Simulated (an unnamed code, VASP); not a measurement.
# Cross-check of W2C between VASP and the unnamed code, part 2 of 2

One calculation is typed for both programs; each brings its own data sets. How far apart do they land? The cell is taken from a series of runs on this material, whose earlier steps may have relaxed, scaled, displaced or heated it; both programs get it as it stands.

VASP 6.6.1 and the unnamed code.

So far: The structure; the unnamed code: zone-centre phonons, PBE.

## (3) VASP: zone-centre phonons, PBE

Level of this step: PBE; plane waves and PAW (C, W) (VASP).

The same cell, functional, mesh and smearing now go to VASP, with its own data sets.

Lines of VASP's logs that name or quote its potential files are left out.

File INCAR:

```
SYSTEM = W2C
PREC = Accurate
ENCUT = 600
EDIFF = 1E-08
NELM = 120
ISMEAR = 1
SIGMA = 0.2
LREAL = .FALSE.
ALGO = Normal
GGA = PE
NBANDS = 14
LASPH = .TRUE.
LORBIT = 11
LWAVE = .FALSE.
LCHARG = .FALSE.
ISIF = 2
LDIPOL = .TRUE.
IDIPOL = 3
DIPOL = 0.5 0.5 0.35
LVHAR = .TRUE.
IBRION = 8
GGA_COMPAT = .FALSE.
NELMDL = -8
KPAR = 2
```

File POSCAR:

```
W2C
1.0
    2.8739283236      0.0000000000      0.0000000000
   -1.4369641618      2.4640059875      0.0000000000
    0.0000000000      0.0000000000     28.6000000000
C W
1 2
Direct
    0.0000000000      0.0000000000      0.3496503497
    0.3353766959      0.6707533918      0.3963336730
    0.6646233041      0.3292466082      0.3029670264
```

File KPOINTS:

```
Automatic mesh
0
Gamma
18 18 1
0 0 0
```

The projector-augmented-wave data sets are C and W (PBE family, release 64).

Launch:

```bash
mpirun -np 2 vasp_std
```

Numbers of over 12 decimals in the logs are rounded to 6 here.

Output:

```text
[banner, memory and clock lines left out]
running    2 mpi-ranks, on    1 nodes
 distrk:  each k-point on    1 cores,    2 groups
 distr:  one band on    1 cores,    1 groups

 POSCAR found type information on POSCAR C W
 POSCAR found :  2 types and       3 ions
 LDA part: xc-table for (Slater+PW92), standard interpolation
 POSCAR, INCAR and KPOINTS ok, starting setup
 FFT: planning ... GRIDC
 FFT: planning ... GRID_SOFT
 FFT: planning ... GRID
 WAVECAR not read
 entering main loop
       N       E                     dE             d eps       ncg     rms          rms(c)
DAV:   1     0.106218881152E+03    0.10622E+03   -0.55801E+03  2548   0.919E+02
DAV:   2    -0.228439510113E+02   -0.12906E+03   -0.12256E+03  4568   0.181E+02
DAV:   3    -0.362900088979E+02   -0.13446E+02   -0.13002E+02  3546   0.677E+01
DAV:   4    -0.367494741002E+02   -0.45947E+00   -0.45483E+00  3706   0.147E+01
DAV:   5    -0.367624606701E+02   -0.12987E-01   -0.12972E-01  3592   0.208E+00
DAV:   6    -0.367630177078E+02   -0.55704E-03   -0.55696E-03  3970   0.371E-01
DAV:   7    -0.367630238727E+02   -0.61649E-05   -0.61644E-05  3670   0.363E-02
DAV:   8    -0.367630240437E+02   -0.17108E-06   -0.17134E-06  3948   0.440E-03    0.368E+01
DAV:   9    -0.324605480758E+02    0.43025E+01   -0.19208E+01  3400   0.263E+01    0.130E+01
DAV:  10    -0.321880118673E+02    0.27254E+00   -0.18587E+00  2906   0.985E+00    0.672E+00
DAV:  11    -0.321399381502E+02    0.48074E-01   -0.23019E-01  3520   0.359E+00    0.839E-01
DAV:  12    -0.321323072468E+02    0.76309E-02   -0.31596E-02  3592   0.108E+00    0.273E-01
DAV:  13    -0.321312755144E+02    0.10317E-02   -0.48883E-03  3612   0.478E-01    0.103E-01
DAV:  14    -0.321311540179E+02    0.12150E-03   -0.21766E-04  3774   0.115E-01    0.589E-02
[...]
DAV:  21    -0.321314558904E+02   -0.12504E-04   -0.87113E-07  3298   0.257E-03    0.891E-04
DAV:  22    -0.321314632768E+02   -0.73864E-05   -0.25494E-07  3048   0.107E-03    0.622E-04
DAV:  23    -0.321314660972E+02   -0.28205E-05   -0.75325E-08  3006   0.715E-04    0.140E-04
DAV:  24    -0.321314675459E+02   -0.14487E-05   -0.37352E-08  2892   0.470E-04    0.103E-04
DAV:  25    -0.321314677760E+02   -0.23010E-06   -0.33084E-09  2696   0.163E-04    0.563E-05
DAV:  26    -0.321314679248E+02   -0.14875E-06   -0.26647E-09  2442   0.153E-04    0.360E-05
DAV:  27    -0.321314679641E+02   -0.39273E-07   -0.87626E-10  2344   0.935E-05    0.369E-05
DAV:  28    -0.321314679678E+02   -0.37041E-08   -0.91592E-11  2240   0.350E-05
   1 F= -.32131468E+02 E0= -.32130945E+02  d E =-.157017E-02
 Linear response reoptimize wavefunctions to high precision
DAV:   1    -0.321314679708E+02   -0.30407E-08   -0.49643E-11  2324   0.241E-05
DAV:   2    -0.321314679708E+02    0.14552E-10    0.13000E-11  2120   0.105E-05
 Linear response DOF=           6
 Linear response progress:
  Degree of freedom:   1/  6
       N       E                     dE             d eps       ncg     rms          rms(c)
RMM:   1    -0.119833197596E+00   -0.11983E+00    0.64330E-02  6243   0.203E+00
RMM:   2    -0.117968233982E+00    0.18650E-02   -0.44243E-03  4107   0.528E-01    0.263E-01
RMM:   3    -0.118239860868E+00   -0.27163E-03   -0.89960E-04  4008   0.184E-01    0.140E-01
RMM:   4    -0.119338418735E+00   -0.10986E-02   -0.80322E-04  3908   0.160E-01    0.241E-02
RMM:   5    -0.119173036259E+00    0.16538E-03   -0.38281E-05  4197   0.416E-02    0.224E-03
RMM:   6    -0.119195471009E+00   -0.22435E-04   -0.33648E-06  4517   0.831E-03    0.128E-03
RMM:   7    -0.119180836753E+00    0.14634E-04   -0.29296E-07  4213   0.296E-03    0.407E-04
RMM:   8    -0.119186417762E+00   -0.55810E-05   -0.43905E-08  4359   0.106E-03    0.142E-04
RMM:   9    -0.119185249589E+00    0.11682E-05   -0.11170E-08  4473   0.348E-04    0.128E-05
RMM:  10    -0.119185238896E+00    0.10693E-07   -0.58437E-09  4839   0.842E-05    0.698E-06
RMM:  11    -0.119185228113E+00    0.10783E-07   -0.35594E-09  4517   0.255E-05    0.349E-06
RMM:  12    -0.119185251406E+00   -0.23293E-07   -0.47882E-09  4750   0.849E-06    0.106E-06
RMM:  13    -0.119185251375E+00    0.31335E-10    0.11805E-09  3697   0.317E-06    0.276E-07
 first order change of Fermi-energy   0.42825E-03
 force on displaced ion       1 direction 1 : -14.804   0.000   0.000
 Linear response progress:
  Degree of freedom:   2/  6
       N       E                     dE             d eps       ncg     rms          rms(c)
RMM:   1    -0.119659571398E+00   -0.11966E+00    0.62534E-02  6227   0.203E+00
RMM:   2    -0.117841428680E+00    0.18181E-02   -0.43687E-03  4097   0.524E-01    0.259E-01
RMM:   3    -0.118127554018E+00   -0.28613E-03   -0.87314E-04  3992   0.181E-01    0.138E-01
RMM:   4    -0.119235039556E+00   -0.11075E-02   -0.79436E-04  3927   0.159E-01    0.257E-02
RMM:   5    -0.119197328659E+00    0.37711E-04   -0.55790E-05  4348   0.421E-02    0.252E-02
RMM:   6    -0.119067081407E+00    0.13025E-03   -0.20541E-05  4117   0.241E-02    0.245E-03
RMM:   7    -0.119083139706E+00   -0.16058E-04   -0.88472E-07  4373   0.519E-03    0.924E-04
RMM:   8    -0.119078249752E+00    0.48900E-05   -0.56013E-08  4402   0.135E-03    0.182E-04
RMM:   9    -0.119079172786E+00   -0.92303E-06   -0.27092E-08  4536   0.391E-04    0.808E-05
RMM:  10    -0.119078776726E+00    0.39606E-06    0.78493E-09  4538   0.148E-04    0.212E-05
[...]
RMM:  13    -0.143660126965E+00    0.11779E-05    0.89119E-08  4483   0.602E-04    0.130E-04
RMM:  14    -0.143659174772E+00    0.95219E-06    0.15050E-07  4710   0.479E-04    0.565E-05
RMM:  15    -0.143658403978E+00    0.77079E-06    0.26364E-07  4500   0.221E-04    0.175E-05
RMM:  16    -0.143658154702E+00    0.24928E-06    0.11356E-07  4591   0.126E-04    0.159E-05
RMM:  17    -0.143658211921E+00   -0.57218E-07    0.51015E-08  4584   0.517E-05    0.808E-06
RMM:  18    -0.143658396497E+00   -0.18458E-06    0.41195E-08  4449   0.398E-05    0.123E-05
RMM:  19    -0.143658527871E+00   -0.13137E-06    0.10726E-08  4340   0.178E-05    0.546E-06
RMM:  20    -0.143658806557E+00   -0.27869E-06    0.87461E-09  4294   0.201E-05    0.181E-06
RMM:  21    -0.143658837264E+00   -0.30707E-07    0.85275E-09  4373   0.518E-06    0.136E-06
RMM:  22    -0.143658877548E+00   -0.40284E-07    0.36654E-09  3890   0.524E-06    0.215E-07
RMM:  23    -0.143658878346E+00   -0.79861E-09    0.19584E-09  2974   0.213E-06    0.183E-07
 first order change of Fermi-energy  -0.27405E-01
 force on displaced ion       1 direction 3 :   0.000  -0.092 -18.634
 Linear response progress:
  Degree of freedom:   4/  6
       N       E                     dE             d eps       ncg     rms          rms(c)
RMM:   1    -0.110342929691E+00   -0.11034E+00   -0.98338E-02  8084   0.195E+00
RMM:   2    -0.108177212922E+00    0.21657E-02   -0.32348E-03  7062   0.365E-01    0.198E-01
RMM:   3    -0.107139037775E+00    0.10382E-02   -0.52013E-04  7366   0.131E-01    0.118E-01
RMM:   4    -0.106564909746E+00    0.57413E-03   -0.59509E-04  7311   0.147E-01    0.194E-02
RMM:   5    -0.106583085504E+00   -0.18176E-04   -0.12462E-05  8165   0.196E-02    0.395E-03
RMM:   6    -0.106584183567E+00   -0.10981E-05   -0.18456E-06  7964   0.636E-03    0.347E-03
RMM:   7    -0.106583562692E+00    0.62088E-06   -0.57161E-07  7737   0.325E-03    0.691E-04
RMM:   8    -0.106581575783E+00    0.19869E-05   -0.39243E-08  8040   0.101E-03    0.171E-04
RMM:   9    -0.106581007857E+00    0.56793E-06    0.13768E-09  8390   0.287E-04    0.605E-05
RMM:  10    -0.106580889750E+00    0.11811E-06    0.17047E-08  8013   0.115E-04    0.214E-05
RMM:  11    -0.106580904652E+00   -0.14902E-07    0.16769E-09  8423   0.331E-05    0.860E-06
RMM:  12    -0.106580923673E+00   -0.19022E-07   -0.37776E-09  7921   0.162E-05    0.152E-06
RMM:  13    -0.106580928163E+00   -0.44899E-08   -0.81078E-09  8311   0.604E-06    0.625E-07
 first order change of Fermi-energy  -0.86415E-03
 force on displaced ion       2 direction 1 :  -6.729   0.021  -0.002
 Linear response progress:
  Degree of freedom:   5/  6
       N       E                     dE             d eps       ncg     rms          rms(c)
RMM:   1    -0.110346767914E+00   -0.11035E+00   -0.98738E-02  4513   0.195E+00
RMM:   2    -0.108134292300E+00    0.22125E-02   -0.32287E-03  3920   0.364E-01    0.198E-01
RMM:   3    -0.107074523190E+00    0.10598E-02   -0.52674E-04  4076   0.132E-01    0.118E-01
RMM:   4    -0.106490284690E+00    0.58424E-03   -0.60316E-04  4015   0.148E-01    0.197E-02
RMM:   5    -0.106511405334E+00   -0.21121E-04   -0.15876E-05  4504   0.215E-02    0.981E-03
RMM:   6    -0.106507663632E+00    0.37417E-05   -0.51326E-06  4358   0.992E-03    0.277E-03
RMM:   7    -0.106507661903E+00    0.17288E-08   -0.31999E-07  4241   0.288E-03    0.691E-04
RMM:   8    -0.106505344958E+00    0.23169E-05   -0.34840E-08  4481   0.945E-04    0.141E-04
RMM:   9    -0.106504906962E+00    0.43800E-06   -0.34381E-09  4579   0.273E-04    0.687E-05
RMM:  10    -0.106504781585E+00    0.12538E-06    0.38270E-09  4471   0.118E-04    0.175E-05
RMM:  11    -0.106504810547E+00   -0.28962E-07    0.70408E-09  4636   0.356E-05    0.838E-06
RMM:  12    -0.106504833188E+00   -0.22640E-07    0.34302E-09  4469   0.219E-05    0.335E-06
RMM:  13    -0.106504840866E+00   -0.76786E-08    0.16075E-09  4574   0.964E-06    0.244E-06
 first order change of Fermi-energy  -0.61818E-01
 force on displaced ion       2 direction 2 :   0.000  -6.894   0.099
 Linear response progress:
  Degree of freedom:   6/  6
       N       E                     dE             d eps       ncg     rms          rms(c)
RMM:   1    -0.178651733340E+00   -0.17865E+00    0.28295E-02  6796   0.267E+00
RMM:   2    -0.171948427532E+00    0.67033E-02   -0.13450E-02  4046   0.931E-01    0.679E-01
RMM:   3    -0.255311391142E+00   -0.83363E-01   -0.14661E-01  5350   0.154E+00    0.138E+00
[... 17 lines left out ...]
RMM:  21    -0.149143494753E+00   -0.20585E-06   -0.14867E-08  4507   0.106E-05    0.144E-06
RMM:  22    -0.149143568246E+00   -0.73494E-07   -0.53863E-09  4129   0.597E-06    0.120E-06
RMM:  23    -0.149143580920E+00   -0.12674E-07   -0.15460E-09  3912   0.342E-06    0.295E-07
RMM:  24    -0.149143582999E+00   -0.20792E-08   -0.53118E-10  2755   0.237E-06    0.154E-07
 first order change of Fermi-energy   0.40450E+00
 force on displaced ion       2 direction 3 :  -0.000   0.126 -18.116
 Linear response finished
```

From OUTCAR (step 3):

```text
ion  position               nearest neighbor table
   1  0.000  0.000  0.350-   3 2.12   2 2.12   3 2.12   2 2.12   3 2.12   2 2.12
   2  0.335  0.671  0.396-   1 2.12   1 2.12   1 2.12   3 3.12   3 3.15   3 3.15
   3  0.665  0.329  0.303-   1 2.12   1 2.12   1 2.12   2 3.12   2 3.15   2 3.15

  LATTYP: Found a base centered orthorhombic cell.
 ALAT       =     2.8739283236
 B/A-ratio  =     1.7147302995
 C/A-ratio  =     9.9515355916

 Subroutine GETGRP returns: Found  4 space group operations
 (whereof  2 operations were pure point group operations)

The static configuration has the point symmetry C_1h.
 The point group associated with its full space group is C_2h.

 Found     91 irreducible k-points:

   k-points           NKPTS =     91   k-points in BZ     NKDIM =     91   number of bands    NBANDS=     14

   dimension x,y,z NGX =    24 NGY =   24 NGZ =  240
   dimension x,y,z NGXF=    48 NGYF=   48 NGZF=  480

   ENCUT  =  600.0 eV  44.10 Ry    6.64 a.u.   5.74  5.70 57.12*2*pi/ulx,y,z

   NELECT =      16.0000    total number of electrons

 k-points in reciprocal lattice and weights: Automatic mesh
   0.00000000  0.00000000  0.00000000       0.003
   0.05555556 -0.00000000  0.00000000       0.012
   0.11111111 -0.00000000  0.00000000       0.012
   0.16666667 -0.00000000  0.00000000       0.012
   0.22222222 -0.00000000  0.00000000       0.012
   0.27777778 -0.00000000  0.00000000       0.012
   0.33333333 -0.00000000  0.00000000       0.012
   0.38888889 -0.00000000  0.00000000       0.012
   0.44444444 -0.00000000  0.00000000       0.012
[...]
0.11111111  0.44444444  0.00000000       0.006
   0.00000000  0.50000000  0.00000000       0.003

 dipolmoment           0.000000      0.000000     -0.000000 electrons x Angstroem

 average (electrostatic) potential at core
       1 -58.1655       2 -48.6085       3 -48.6085

  Total        0.0236919      0.6456648     -0.0700093      0.0000000      0.0002318      0.0000000
  in kB        0.1874248      5.1078008     -0.5538378      0.0000000      0.0018335      0.0000000
  external PRESSURE =       1.5804626 kB  Pullay stress =       0.0000000 kB

  energy-cutoff  :      600.00
  volume of cell :      202.53
      direct lattice vectors                 reciprocal lattice vectors
     2.873928324  0.000000000  0.000000000     0.347955790  0.202921585  0.000000000
    -1.436964162  2.464005988  0.000000000     0.000000000  0.405843170  0.000000000
     0.000000000  0.000000000 28.600000000     0.000000000  0.000000000  0.034965035

 POSITION                                       TOTAL-FORCE (eV/Angst)
 -----------------------------------------------------------------------------------
      0.00000      0.00000     10.00000         0.000000      0.000000      0.000000
      0.00000      1.65274     11.33514         0.000000      0.000115     -0.017204
      1.43696      0.81127      8.66486         0.000000     -0.000115      0.017204
 -----------------------------------------------------------------------------------
    total drift:                                0.000000      0.000000     -0.000000

 Eigenvectors and eigenvalues of the dynamical matrix
 ----------------------------------------------------

   1 f  =   20.133668 THz   126.503569 2PiTHz  671.586884 cm-1    83.266124 meV
             X         Y         Z           dx          dy          dz
      0.000000  0.000000 10.000000     0.000000    0.018784    0.967223
      0.000000  1.652740 11.335143    -0.000000   -0.002462   -0.179046
      1.436964  0.811266  8.664857    -0.000000   -0.002462   -0.179046

   2 f  =   17.637313 THz   110.818509 2PiTHz  588.317450 cm-1    72.942035 meV
             X         Y         Z           dx          dy          dz
      0.000000  0.000000 10.000000    -0.984060   -0.000000    0.000000
      0.000000  1.652740 11.335143     0.125751    0.000000   -0.000000
      1.436964  0.811266  8.664857     0.125751    0.000000   -0.000000

   3 f  =   17.522984 THz   110.100154 2PiTHz  584.503823 cm-1    72.469205 meV
             X         Y         Z           dx          dy          dz
      0.000000  0.000000 10.000000    -0.000000    0.983883   -0.018302
      0.000000  1.652740 11.335143     0.000000   -0.125716    0.003904
      1.436964  0.811266  8.664857     0.000000   -0.125716    0.003904

   4 f  =    4.944314 THz    31.066043 2PiTHz  164.924571 cm-1    20.448031 meV
             X         Y         Z           dx          dy          dz
      0.000000  0.000000 10.000000    -0.000000    0.000000   -0.000000
      0.000000  1.652740 11.335143     0.000000   -0.015734    0.706932
      1.436964  0.811266  8.664857    -0.000000    0.015734   -0.706932

   5 f  =    2.934455 THz    18.437722 2PiTHz   97.882869 cm-1    12.135924 meV
             X         Y         Z           dx          dy          dz
      0.000000  0.000000 10.000000     0.000000   -0.000000    0.000000
      0.000000  1.652740 11.335143    -0.000000    0.706932    0.015734
      1.436964  0.811266  8.664857     0.000000   -0.706932   -0.015734

   6 f  =    2.837552 THz    17.828863 2PiTHz   94.650538 cm-1    11.735166 meV
             X         Y         Z           dx          dy          dz
      0.000000  0.000000 10.000000     0.000000   -0.000000    0.000000
      0.000000  1.652740 11.335143     0.707107    0.000000    0.000000
      1.436964  0.811266  8.664857    -0.707107   -0.000000    0.000000

   7 f/i=    0.000278 THz     0.001747 2PiTHz    0.009273 cm-1     0.001150 meV
             X         Y         Z           dx          dy          dz
      0.000000  0.000000 10.000000     0.177838    0.000000   -0.000000
      0.000000  1.652740 11.335143     0.695835    0.000000   -0.000000
      1.436964  0.811266  8.664857     0.695835    0.000000   -0.000000

   8 f/i=    0.000537 THz     0.003377 2PiTHz    0.017928 cm-1     0.002223 meV
             X         Y         Z           dx          dy          dz
      0.000000  0.000000 10.000000     0.000000   -0.177823    0.000198
      0.000000  1.652740 11.335143     0.000000   -0.695837    0.000773
      1.436964  0.811266  8.664857     0.000000   -0.695837    0.000773

   9 f/i=    1.558403 THz     9.791738 2PiTHz   51.982745 cm-1     6.445036 meV
             X         Y         Z           dx          dy          dz
      0.000000  0.000000 10.000000     0.000000   -0.000498    0.253269
      0.000000  1.652740 11.335143     0.000000    0.000859    0.684052
      1.436964  0.811266  8.664857     0.000000    0.000859    0.684052

 ELASTIC MODULI CONTR FROM IONIC RELAXATION (kBar)
 Direction    XX          YY          ZZ          XY          YZ          ZX
 --------------------------------------------------------------------------------
 XX        -345.0343   -194.5431   -371.0609     -0.0000     86.0231      0.0000
 YY        -194.5431   -385.3148   -389.6029      0.0000    -81.8380     -0.0000
 ZZ        -371.0609   -389.6029   -517.1055     -0.0000      7.2090      0.0000
 XY          -0.0000      0.0000     -0.0000    -62.5591      0.0000     80.1638
 YZ          86.0231    -81.8380      7.2090      0.0000    -83.0846     -0.0000
 ZX           0.0000     -0.0000      0.0000     80.1638     -0.0000   -102.7226
 --------------------------------------------------------------------------------

 vacuum level on the upper side and lower side of the slab         2.509         2.509
```

Energies printed during the response cycles are not total energies of the cell. The data set W keeps the semicore shell frozen, which is cheaper and a little less accurate.

## (4) Differences

Known differences besides the potentials themselves: the unnamed code cuts the interaction across the vacuum, VASP repeats the sheet with a dipole correction (LDIPOL); the data sets hold 32 valence electrons in the unnamed code (on its PAW soft_1 files) and 16 in VASP; the cutoff is 420 eV in the unnamed code and 600 eV in VASP. Total energies have different zeros and are not compared.

Both answers:

```tsv
quantity	unnamed code	VASP	difference
frequency 1 of the sorted lists (cm⁻¹)	0.0	-52.0	+52.0
```

That frequency is where the two lists differ most. Here are all the zone-centre modes by rising frequency (cm⁻¹; imaginary ones negative). Three are rigid translations and should lie at zero:

```tsv
program	modes
unnamed code	0.0, 0.0, 0.0, 92.6, 95.9, 162.7, 574.0, 577.3, 717.7
VASP	-52.0, 0.0, 0.0, 94.7, 97.9, 164.9, 584.5, 588.3, 671.6
```

Not compared: the zone-centre modes one by one (VASP has an acoustic mode far from zero). Where the cell holds vacuum, a pressure given here is an average over it and none of the material.

## (5) Summary of results

| Quantity | Value |
| --- | --- |
| difference in frequency 1 of the sorted lists (zone-centre phonons, PBE) | 52 cm⁻¹ |

In words: The difference in frequency 1 of the sorted lists is 52 cm⁻¹ (zone-centre phonons, PBE). The data sets hold unlike numbers of valence electrons (32 in the unnamed code and 16 in VASP), so part of the differences may come from the potentials. What causes the difference of the zone-centre phonons, PBE pair stays open here. How closely two codes agree says nothing of how well the functional describes the real material.

## A fault in the set-up: the dipole correction in a response run

The input of VASP's phonon run in step 3 combines linear response (IBRION = 8) with the dipole correction (LDIPOL). VASP doesn't warn of that, but in this version the combination can spoil the modes that move atoms along the normal. The modes show it: a free slab can be moved in any direction at no cost, so three of them must be zero, yet only two lie within 10 cm⁻¹ of zero.

The rerun leaves the dipole correction out. Changes to INCAR:

```diff
-LDIPOL = .TRUE.
-IDIPOL = 3
-DIPOL = 0.5 0.5 0.35
-LVHAR = .TRUE.
-KPAR = 2
+KPAR = 8
```

KPAR shares the k points among the ranks. The runs of the test:

| run | LDIPOL |
| --- | --- |
| first run | on |
| rerun | off |
| finite displacements | on |

The modes in cm⁻¹, with imaginary ones negative and each column sorted, so that a row need not be the same vibration throughout:

| no. | first run | rerun | finite displacements | unnamed code, unchanged |
| --- | --- | --- | --- | --- |
| 1 | -52.0 | -0.1 | 0.0 | 0.0 |
| 2 | 0.0 | 0.0 | 0.0 | 0.0 |
| 3 | 0.0 | 0.0 | 0.0 | 0.0 |
| 4 | 94.7 | 94.7 | 94.7 | 92.6 |
| 5 | 97.9 | 97.9 | 97.8 | 95.9 |
| 6 | 164.9 | 165.0 | 165.0 | 162.7 |
| 7 | 584.5 | 584.5 | 584.5 | 574.0 |
| 8 | 588.3 | 588.3 | 588.3 | 577.3 |
| 9 | 671.6 | 731.7 | 731.6 | 717.7 |

Finite displacements (IBRION = 6) are an independent check, and do work with the dipole correction. Row by row, the rerun and that check differ by at most 0.1 cm⁻¹. The first run was on 2 MPI ranks of Intel Xeon 6975P-C (Granite Rapids), shared host. The new runs used another build of VASP 6.6.1, on 8 MPI ranks of AMD EPYC (Zen 3) in a virtual machine, shared host.

Row by row, the first run and the rerun differ most at no. 1 (-52.0 against -0.1 cm⁻¹) and no. 9 (671.6 against 731.7 cm⁻¹). Row by row, the rerun and the unnamed code differ by at most 14.0 cm⁻¹. The new values replace the first ones. The other numbers above are still those of the first settings.

[Lines on the potential files, build, host, timing and source positions are cut from VASP's logs without a mark.]

[Logs are printed without paths, hosts, clocks, repeated set-up lines and the standing remarks that a program may print on its own settings, such as how far it seeks lower states.]

[Hosts, paths, dates, database ids (printed as entryN), source tags and the programs' standing remarks are cut or masked in the printed files.]

[VASP runs that did not converge can be left out without a line of their own.]
